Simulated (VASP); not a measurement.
Wanted: the native input for a VASP 6.6.1 run.

```
Task                   : relaxation of cell and atoms
Functional             : PBE
Potentials or basis    : VASP PAW PBE potentials, release 64 (Co)
Cutoff                 : 600 eV
k mesh                 : 6 × 6 × 6
Occupations            : gaussian, width 0.1 eV
Spin                   : collinear spin, ferromagnetic start
Starting moments       : [0.88, 0.88, 0.88, 0.88] μB
Dipole correction      : no
Further INCAR settings : ALGO = Normal; EDIFF = 1e-06; IBRION = 2; EDIFFG = -0.04; NSW = 90; ISIF = 3
```

The structure of Co lies in POSCAR:

```
Co
1.0
    1.3926417893     -4.4177458573      0.0000000000
    1.3926417893      4.4177458573      0.0000000000
    0.0000000000      0.0000000000      3.6856622581
Co
4
Direct
    0.0980000000      0.9020000000      0.9100000000
    0.5980000000      0.4020000000      0.5900000000
    0.9020000000      0.0980000000      0.0900000000
    0.4020000000      0.5980000000      0.4100000000
```

The input as run:

INCAR

```
SYSTEM = Co
PREC = Accurate
ENCUT = 600
EDIFF = 1E-6
ISMEAR = 0
SIGMA = 0.1
LREAL = .False.
LASPH = .True.
NELM = 150
ALGO = Normal
ISIF = 3
LWAVE = .False.
LCHARG = .False.
ISPIN = 2
MAGMOM = 0.88 0.88 0.88 0.88
LORBIT = 11
LMAXMIX = 4
GGA = PE
IBRION = 2
NSW = 90
EDIFFG = -0.04
```

KPOINTS

```
Automatic mesh
0
Gamma
  6 6 6
  0 0 0
```

Potentials or basis: VASP PAW PBE potentials, release 64 (Co).

Launch:

```console
$ cat potpaw_PBE.64/Co/POTCAR > POTCAR
$ mpirun -np 1 vasp_std > vasp.out
```

It gave:

The relaxed volume is 11.56 Å³/atom and the relaxed cell is a = 4.571 Å, b = 4.571 Å, c = 4.156 Å, α = 90.00°, β = 90.00°, γ = 147.82°. The space group after relaxing (to 0.1 Å) is Fmmm (No. 69). The energy gained by relaxing is 2212.8 meV/atom. The ionic steps are 23 and the pressure after relaxing is 0.1 GPa. The largest force after relaxing is 0.021 eV/Å and the net moment is -6.88 μB per cell. The site moments are Co -1.73 μB and the valence electrons inside the program's atomic spheres are Co 8.22.

Caveat: the k points lie up to 0.43 Å⁻¹ apart in the final cell; the highest band isn't always empty, so the run may have too few bands.

It took 24 min on 1 thread of Intel(R) Xeon(R) 6975P-C (Granite Rapids), with other jobs on the host, peak memory 0.35 GiB.

Follow-up:

There is a warning in the output of the VASP run above:

```
Your highest band is occupied at some k-points! Unless you are
performing a calculation for an insulator or semiconductor, without
unoccupied bands, you have included TOO FEW BANDS!! Please increase
the parameter NBANDS in file INCAR to ensure that the highest band
is unoccupied at all k-points. It is always recommended to include
a few unoccupied bands to accelerate the convergence of
molecular-dynamics runs (even for insulators or semiconductors),
since the presence of unoccupied bands improves wavefunction
prediction and helps to suppress 'band-crossings'.
```

With 24 bands the highest one wasn't always empty. A run without an empty band can't tell whether further states should be occupied, and if they should, its results are off.

So the calculation was run again with this line in the INCAR, and nothing else changed:

```
NBANDS = 34
```

The warning no longer appears.

|  | first run | second run |
| --- | --- | --- |
| relaxed volume per atom (Å³) | 11.56 | 11.57 |
| relaxed length of the first cell vector (Å) | 4.571 | 4.571 |
| relaxed length of the third cell vector (Å) | 4.156 | 4.156 |
| size of the cell's net moment (μB) | 6.88 | 6.88 |

Here the values hardly move, which could only be known by checking.

Both runs used VASP 6.6.1, the later one in a build with local bug fixes. The second took 35 min on one core of an Intel Xeon 6975P-C, on a shared host.
